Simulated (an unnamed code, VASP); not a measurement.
# Cross-check of KBaCeBiO6 between VASP and the unnamed code, part 2 of 2

One calculation is typed for both programs; each brings its own data sets. How far apart do they land? The cell is taken from a series of runs on this material, whose earlier steps may have relaxed, scaled, displaced or heated it; both programs get it as it stands.

VASP 6.6.1 and the unnamed code.

So far: Set-up; VASP: G0W0 gap, HSE06 form with 60 % exact exchange, screening 0.2078 1/A.

In doubt: one-shot GW on d or f shells is unsure, so the values of those runs are not to be relied on.

## 3. The unnamed code: G0W0 gap, HSE06 form with 60 % exact exchange, screening 0.2078 1/A

Level of this step: the unnamed code beside VASP: G0W0 on Kohn-Sham DFT, plane waves, HSE06 form with 60 % exact exchange, screening 0.2078 1/A (unnamed code).

The unnamed code runs on its PAW soft_1 files.

The same cell, functional and mesh now go to the unnamed code, which takes its cutoff from its data sets.

Contents of input.yaml:

```yaml
crystal:
  lattice:
    - [0.0, 4.3639834, 4.3639834]
    - [4.3639834, 0.0, 4.3639834]
    - [4.3639834, 4.3639834, 0.0]
  atoms:
    - { symbol: K, position: [0.75, 0.75, 0.75] }
    - { symbol: Ba, position: [0.25, 0.25, 0.25] }
    - { symbol: Ce, position: [0.5, 0.5, 0.5] }
    - { symbol: Bi, position: [0.0, 0.0, 0.0] }
    - { symbol: O, position: [0.75466446, 0.24533554, 0.24533554] }
    - { symbol: O, position: [0.24533554, 0.75466446, 0.75466446] }
    - { symbol: O, position: [0.75466446, 0.75466446, 0.24533554] }
    - { symbol: O, position: [0.24533554, 0.24533554, 0.75466446] }
    - { symbol: O, position: [0.24533554, 0.75466446, 0.24533554] }
    - { symbol: O, position: [0.75466446, 0.24533554, 0.75466446] }
kpoints:
  mp_grid: { grid: [2, 2, 2] }
hamiltonian:
  xc:
    exchange: pbe
    correlation: pbe
    exx: { coeff: 0.6, omega: 0.2078 }
  pseudopotentials: { kind: paw, paw: { folder: soft_1 } }
scf:
  occupations: { method: fixed }
gw:
  n_empty_bands: 693
  ecut_chi: 150.0
  qp_bands: [v3, c3]
  qp_kpoints: band_edges
  screening: { model: contour_deformation }
```

Command:

```console
$ dft run input.yaml --threads 2 --pin off --max-ram 92160MiB --backend cuda --events-out ev --progress --plain --runs-dir out --devices 1 --max-vram 13GiB
```

Numbers of over 12 decimals in the logs are rounded to 6 here.

Output:

```text
exact exchange: scf.exx.singularity resolves to wigner_seitz, which cuts the screened interaction at the faces of the exchange supercell's Wigner-Seitz cell, so that each pair interacts once, at the shortest of its separations (the periodic images that this leaves out come, for a point-like exchange hole, to about 0.002 eV on a filled level). The cut falls within the interaction's reach, and what an exchange supercel [...]
GPUs: using 1 of 1 available (devices: 1).
Engine: dft, x86_64-unknown-linux-gnu
Pseudopotentials: kind: paw
Pseudopotential: K, paw, valence charge 9, recommended cutoff 420 eV (normal), soft_1/K.paw
Pseudopotential: Ba, paw, valence charge 10, recommended cutoff 420 eV (normal), soft_1/Ba.paw
Pseudopotential: Ce, paw, valence charge 12, recommended cutoff 420 eV (normal), soft_1/Ce.paw
Pseudopotential: Bi, paw, valence charge 15, recommended cutoff 420 eV (normal), soft_1/Bi.paw
Pseudopotential: O, paw, valence charge 6, recommended cutoff 420 eV (normal), soft_1/O.paw
Functional definition: unnamed
  parameter a_1 = 0.6
  parameter omega_1 = 0.2078/angstrom
  exchange = pbe_x + (-a_1)*pbe_x_sr(omega_1) + a_1*exact_x_sr(omega_1)
  correlation = pbe_c
davidson cushion auto → on  (no smearing: the cushion is to keep the highest requested band from converging to the state above it; pin scf.eigensolver.cushion to override)
device memory: the entry about to start is reckoned to put 2.5 GiB on a device that reports 51.5 GiB free (of which the cap on the GPU budget leaves the run 13.0 GiB)
GPU FFT provider: cuFFT
GPU libraries: cuBLAS 13.8.2, cuFFT 12.4.0, cuSOLVER 12.3.4
Crystal: 10 atoms, lattice volume = 166.218 Å³
Basis set: ecut = 420 eV, 3287 PW (Γ)
Bands: 51, of which v1, the nominal top of the filled ones, is band 41 counted from 1 (40 counted from 0)
Symmetry: 24 space group operations
Space group: F-43m (ITA 216), of the structure as read, at distance tolerance 5.5e-5 Å
k-points: 3 of 8
Non-local potential: K, projectors of the file, l = 0: 3, l = 1: 2, l = 2: 2
Non-local potential: Ba, projectors of the file, l = 0: 3, l = 1: 2, l = 2: 2, l = 3: 2
Non-local potential: Ce, projectors of the file, l = 0: 3, l = 1: 2, l = 2: 2, l = 3: 3
Non-local potential: Bi, projectors of the file, l = 0: 2, l = 1: 2, l = 2: 2, l = 3: 1
Non-local potential: O, projectors of the file, l = 0: 2, l = 1: 2, l = 2: 1
PAW form: soft (Blöchl's): semilocal exchange-correlation on the pseudo side does not see the compensation charge
PAW frozen core: K, regenerated for the run's functional, and the local potential with it (the file was generated under x = pbe(κ = 0.804, μ = 0.219515), c = pbe(β = 0.066725))
PAW frozen core: Ba, regenerated for the run's functional, and the local potential with it (the file was generated under x = pbe(κ = 0.804, μ = 0.219515), c = pbe(β = 0.066725))
PAW frozen core: Ce, regenerated for the run's functional, and the local potential with it (the file was generated under x = pbe(κ = 0.804, μ = 0.219515), c = pbe(β = 0.066725))
PAW frozen core: Bi, regenerated for the run's functional, and the local potential with it (the file was generated under x = pbe(κ = 0.804, μ = 0.219515), c = pbe(β = 0.066725))
PAW frozen core: O, regenerated for the run's functional, and the local potential with it (the file was generated under x = pbe(κ = 0.804, μ = 0.219515), c = pbe(β = 0.066725))
PAW one-centre angular grid: K, 110 points (default); XC on 64 Gauss nodes
PAW one-centre angular grid: Ba, 194 points (default); XC on 64 Gauss nodes
PAW one-centre angular grid: Ce, 590 points (default); XC on 64 Gauss nodes
PAW one-centre angular grid: Bi, 590 points (default); XC on 64 Gauss nodes
PAW one-centre angular grid: O, 110 points (default); XC on 96 Gauss nodes
Initial density: superposition of atomic densities (chi_scale 0.1, normalization cell, long waves kept (reshape's long-wave potential 0.01 eV rms))
Initial wavefunctions: pseudopotential atomic-orbital guess
GPU buffer pool allocated for 91125 grid points (all kernels)
[...]
Exchange kernel: α = 0.6000, screened, ω = 0.2078 Å⁻¹, Wigner–Seitz truncation, v(0) = 960.7715 eV·Å³, q-mesh 2×2×2, nearest image of the exchange supercell L = 12.34 Å, pair-density grid 27×27×27, without the augmentation charges, whose exchange is taken in its separable form by FFT convolution over the k-point mesh (sized by the pseudopotential files, 36×36×36 at the most), smooth part of the exact exchange by density-matrix convolution in up to 1.27 GiB of GPU memory as planned if the GPU has room (build and FFT work areas not counted)
Frozen-core exchange: fock
SCF iter   1: F=—  HF=-29901.584959 eV  |F-HF|=—  |Δ(HF+E_count)|=         —  Δρ=4.74e-4  dr2=6.60e-4  ethr=2.89e-5  ⟨swp⟩=3.7  Hψ=369  notcnv=0
preconditioner: auto → none  [insulator: Δε(μ)=4.877 eV  Ē_g=18.582 eV  n_scr=50 (ndim 8)  ℏωp=25.1 eV  f_vac=0.025]
SCF iter   2: F=—  HF=-29901.585087 eV  |F-HF|=—  |Δ(HF+E_count)|=   1.28e-4  Δρ=3.49e-4  dr2=1.40e-4  ethr=7.50e-7  ⟨swp⟩=5.7  Hψ=529  notcnv=0
SCF iter   3: F=—  HF=-29901.585129 eV  |F-HF|=—  |Δ(HF+E_count)|=   4.25e-5  Δρ=2.28e-4  dr2=4.69e-5  ethr=1.40e-7  ⟨swp⟩=5.7  Hψ=396  notcnv=0  defer=9
[...]
Frozen-core exchange: fock
SCF iter   1: F=—  HF=-29901.585110 eV  |F-HF|=—  |Δ(HF+E_count)|=         —  Δρ=2.52e-5  dr2=6.71e-7  ethr=6.77e-8  ⟨swp⟩=6.7  Hψ=364  notcnv=0
preconditioner: auto → none  [insulator: Δε(μ)=4.874 eV  Ē_g=18.599 eV  n_scr=50 (ndim 8)  ℏωp=25.1 eV  f_vac=0.025]
SCF iter   2: F=—  HF=-29901.585111 eV  |F-HF|=—  |Δ(HF+E_count)|=   5.38e-7  Δρ=1.37e-5  dr2=1.64e-7  ethr=6.60e-10  ⟨swp⟩=7.3  Hψ=573  notcnv=0  defer=3
iter 3 solved again at ethr=1.20e-11 eV; its pass at ethr=1.88e-10 eV (dr2=9.86e-9 eV) is discarded
SCF iter   3: F=-29901.585111 eV  HF=-29901.585111 eV  |F-HF|=7.39e-9  |Δ(HF+E_count)|=   2.27e-8  Δρ=3.18e-6  dr2=1.31e-8  ethr=1.20e-11  ⟨swp⟩=3.0  Hψ=839  notcnv=0
SCF 4 converged in 3 iterations: F = -29901.585111 eV  dr2 = 1.31e-8
hybrid outer 3: dexx = +7.663e-7 eV, tail = 4.53e-8 eV, Δε = 1.24e-3 eV (about 1.11e-4 eV left of the loop's levels)
the search or the solves at the SCF's close seem to have found levels that the self-consistency loop had missed (the run counts 1). By its estimate they hold under 1e-12 electrons; where the run keeps them, the occupations were computed again with them
device memory: the entry about to start is reckoned to put 4.0 GiB on a device that reports 51.6 GiB free (of which the cap on the GPU budget leaves the run 13.0 GiB)
NSCF: frozen V_eff on 3 k-points
Exchange-term sweep: 0 of 3 (spin, k) points
Exchange-term sweep: 1 of 3 (spin, k) points
Exchange-term sweep: 2 of 3 (spin, k) points
Exchange-term sweep: 3 of 3 (spin, k) points
G₀W₀ screening: q 1/3
[... further progress lines ...]
device memory: the entry about to start is reckoned to put 1.1 GiB on a device that reports 48.4 GiB free (of which the cap on the GPU budget leaves the run 13.0 GiB)
NSCF: frozen V_eff on 1 k-points
device memory: the entry about to start is reckoned to put 1.1 GiB on a device that reports 54.2 GiB free (of which the cap on the GPU budget leaves the run 13.0 GiB)
NSCF: frozen V_eff on 1 k-points
hybrid SCF converged: 3 outer / 17 inner (+10 warm-up), last move |dexx| = 7.66e-7 eV, tail = 4.53e-8 eV
Stability not checked: this state was not tested for a lower state beside it, because the functional holds exact exchange (a hybrid, or Hartree-Fock), whose exchange loop this test does not read (fock_operator; see scf.lower_state_search)
Free energy (F): -29901.585111 eV
Frozen-core exchange: fock
Harris-Foulkes:  -29901.585111 eV  (|F-HF|=7.39e-9)
Internal energy: -29901.585111 eV  (E = F + TS)
E sigma→0 (E₀):  -29901.585111 eV
Fermi energy:    4.983449 eV
--- Per-component energies (eV) ---
  E_band       = -607.039699
  E_kinetic    = 1932.098396
  E_local      = -4725.311662  (includes V_loc(G=0)·N_el)
  E_nonlocal   = 887.061545
  E_hartree    = 1753.567275
  E_xc         = -557.573145
  E_vxc        = -587.998228  (∫ρ·V_xc dr)
  E_exx        = -527.980567  (= α·E_x^exact, valence–valence)
  E_paw        = -23194.579015  (= ΣΔE_a)
  E_vpaw       = -564.064855  (= ΣTr[D̂ρ^β])
  E_aug_tail   = 0.004693  (compensation charges beyond the density's cutoff)
  E_ewald      = -5467.771251
  E_core_change = -1.101381  (= ΣΔE_core)
  E_smearing   = -0.000000  (= −TS)
  E_closure    = -0.000000  (closes the sum)
  Σ components = -29901.585111   (vs F -29901.585111, Δ=3.64e-12)
--- Band table (eV) ---
  k-point 0: bands = [... 37 lower, 3.9876, 4.8169, 4.8169, 4.8169, 10.7003, 12.4253, 12.6022, 12.6022, ... 1 higher]
  k-point 1: bands = [... 37 lower, 4.2109, 4.3397, 4.9834, 4.9834, 10.8593, 12.4231, 12.5657, 12.5657, ... 1 higher]
  k-point 2: bands = [... 37 lower, 3.9918, 4.0932, 4.0932, 4.7924, 9.8577, 12.4250, 12.4403, 12.4839, ... 1 higher]
  guard bands above this table: 5 of the run's 51 bands. The solve was not asked for them (output.publish_guard_bands: true or output.eigenvalues: true publishes all)
--- G₀W₀: contour deformation, 6 samples at zero and on the imaginary axis and 1 off it, 8 q-points, 693 empty bands' worth ---
  eigenvalues of the whole cell's RPA ε∞ on this k-mesh (on a slab, of 1 + 4πα/V) = 3.1348, 3.1348, 3.1348; static W/v taken at q = 0 is 0.319004
  gw.qp_kpoints: band_edges: 3 of 3 stored k-points solved, in 1 pass; an edge of the gap read off the rows below is read off those points alone
    ik  band        ε_KS         Σx   Σc(E_QP)       V_xc       Z   E_QP_lin       E_QP  E_QP is
     0    39      4.8169   -25.9638     3.8771   -23.3964  0.7950     6.1118     6.1267  root
     0    40      4.8169   -25.9638     3.8771   -23.3964  0.7950     6.1118     6.1267  root
     0    41      4.8169   -25.9638     3.8771   -23.3964  0.7950     6.1118     6.1267  root
     0    42     10.7003   -15.7374    -3.1574   -19.3898  0.8369    11.1965    11.1953  root
     0    43     12.4253   -21.3448    -8.1870   -29.3247  0.7323    12.2190    12.2182  root
     0    44     12.6022   -22.2922    -8.1534   -30.2929  0.7292    12.4500    12.4496  root
     1    39      4.3397   -25.6143     3.9176   -23.0087  0.7918     5.6357     5.6516  root
     1    40      4.9834   -26.1704     2.7792   -24.4216  0.8059     6.0061     6.0139  root
     1    41      4.9834   -26.1704     2.7792   -24.4216  0.8059     6.0061     6.0139  root
     1    42     10.8593   -19.5007    -4.6542   -24.6241  0.8038    11.3303    11.3285  root
     1    43     12.4231   -21.2709    -8.1630   -29.2298  0.7329    12.2198    12.2191  root
     1    44     12.5657   -22.0989    -8.1151   -30.0643  0.7312    12.4163    12.4159  root
     2    39      4.0932   -25.2840     3.4806   -22.9887  0.7971     5.2661     5.2784  root
     2    40      4.0932   -25.2840     3.4806   -22.9887  0.7971     5.2661     5.2784  root
     2    41      4.7924   -25.8939     3.8662   -23.3314  0.7951     6.0813     6.0960  root
     2    42      9.8577   -16.1776    -3.0901   -19.8144  0.8397    10.4057    10.4044  root
     2    43     12.4250   -21.2799    -8.1642   -29.2405  0.7328    12.2220    12.2213  root
     2    44     12.4403   -22.0220    -7.6977   -29.6666  0.7419    12.3873    12.3872  root
```

Wall time 47 s (1 × NVIDIA H100 80GB HBM3 (shared by up to 6 runs) with 2 threads of AMD EPYC 7R13 (Zen 3), shared host); peak memory 1.7 GiB.

## 4. Differences

Known differences besides the potentials themselves: exact exchange at q = 0 is treated differently, which shows on coarse meshes; VASP keeps PBE cores, the unnamed code makes them for the functional; fixed occupations in the unnamed code, narrow Gaussian smearing in VASP; the data sets hold 82 valence electrons in the unnamed code (on its PAW soft_1 files) and 84 in VASP; the cutoff is 420 eV in the unnamed code and 440 eV in VASP; the unnamed code integrates over frequency by contour deformation, VASP on a grid of NOMEGA points; the unnamed code's G0W0 levels solve the quasiparticle equation, VASP's are linearised. Total energies have different zeros and are not compared.

Compared:

| quantity | unnamed code | VASP | difference |
| --- | --- | --- | --- |
| G0W0 gap on the mesh (eV) | 4.28 | 4.61 | -0.33 |
| Kohn-Sham gap under it (eV) | 4.87 | 4.87 | 0.00 |

## 5. Outcome

| Property | Result |
| --- | --- |
| difference in G0W0 gap on the mesh (G0W0 gap, HSE06 form with 60 % exact exchange, screening 0.2078 1/A) | -0.33 eV |

**Reading.** The difference in G0W0 gap on the mesh is -0.33 eV (G0W0 gap, HSE06 form with 60 % exact exchange, screening 0.2078 1/A). The data sets hold unlike numbers of valence electrons (82 in the unnamed code and 84 in VASP), so part of the differences may come from the potentials. What causes the difference of the G0W0 gap, HSE06 form with 60 % exact exchange, screening 0.2078 1/A pair stays open here. How closely two codes agree says nothing of how well the functional describes the real material.

## A fault in the set-up: too few frequencies

The main run discussed here is from an earlier part, so its input isn't shown above.

VASP gave no warning about it, but the frequency grid of VASP's G0W0 run is coarse. NOMEGA = 64 has to cover frequencies up to 343 eV, and near 10 eV its points are 2.05 eV apart. A coarse grid also brings a wide broadening, because the default CSHIFT goes as OMEGAMAX/NOMEGA, and that shifts the quasiparticle levels.

The cure is more frequencies, with the end of the grid's dense part (OMEGAMAX) set by hand. CSHIFT is fixed as well, or the broadening would change with every grid. After a fresh ground state and empty bands, the GW step runs with these changes:

```diff
-NOMEGA = 64
+NOMEGA = 384
+MAXMEM = 1400
+OMEGAMAX = 30
+CSHIFT = 0.2
```

MAXMEM only caps each rank's memory. Started by `mpirun -np 21 vasp_std`, it gives these band edges in OUTCAR:

```text
 k-point   1 :       0.0000    0.0000    0.0000
  band No.  KS-energies  QP-energies   sigma(KS)   V_xc(KS)     V^pw_x(r,r')   Z            occupation Imag(sigma)
    ...
     42       0.2354       1.5781     -20.7413     -22.4382     -24.9969       0.7912       2.0000       0.0332
    ...
 k-point   3 :       0.5000    0.5000    0.0000
  band No.  KS-energies  QP-energies   sigma(KS)   V_xc(KS)     V^pw_x(r,r')   Z            occupation Imag(sigma)
    ...
     43       5.2726       5.9192     -16.0026     -16.7746     -13.1440       0.8377       0.0000      -0.0154
```

The series that tests it:

| run | NOMEGA | OMEGAMAX (eV) | CSHIFT (eV) | spacing near 10 eV (eV) | gap (eV) |
| --- | --- | --- | --- | --- | --- |
| first run | 64 | default | default | 2.05 | 4.607 |
| the same again | 64 | default | default | 2.05 | 4.607 |
| test | 192 | 30 | 0.4 | 0.31 | 4.342 |
| test | 192 | 30 | 0.2 | 0.31 | 4.351 |
| rerun | 384 | 30 | 0.2 | 0.15 | 4.341 |

Doubling the grid from 192 to 384 points moves the gap by 10 meV. Halving the broadening from 0.4 to 0.2 eV moves it by 9 meV. That leaves about 0.02 eV of doubt from the frequency integration. The first run was on 1 × NVIDIA H100 80GB HBM3 (shared with other runs) with 1 MPI rank × 3 threads of AMD EPYC 7R13 (Zen 3), shared host. The new runs used another build of VASP 6.6.1, on 21 MPI ranks of AMD EPYC (Zen 5) in a virtual machine, shared host.

The quasiparticle gap on this mesh is 4.34 eV, not 4.61 eV: the first grid put it 0.27 eV (6 %) too high. The GW correction to the starting gap is -0.53 eV in place of -0.26 eV. Anything else that rests on VASP's first quasiparticle levels still carries the first grid's error. Convergence in the bands, the response cutoff and the k mesh is a separate matter, which this test doesn't settle.

Beside the unnamed code, whose run is unchanged:

| quantity (eV) | unnamed code | VASP, first | VASP, rerun | difference, first | difference, rerun |
| --- | --- | --- | --- | --- | --- |
| G0W0 gap | 4.28 | 4.61 | 4.34 | -0.33 | -0.06 |

The two programs' G0W0 gaps were 0.33 eV apart, and now are 0.06 eV apart. Most of the first difference came from VASP's frequency grid.

[Lines on the potential files, build, host, timing and source positions are cut from VASP's logs without a mark.]

[Logs are printed without paths, hosts, clocks, repeated set-up lines and the standing remarks that a program may print on its own settings, such as how far it seeks lower states.]

[Hosts, paths, dates, database ids (printed as entryN), source tags and the programs' standing remarks are cut or masked in the printed files.]

[VASP runs that did not converge can be left out without a line of their own.]
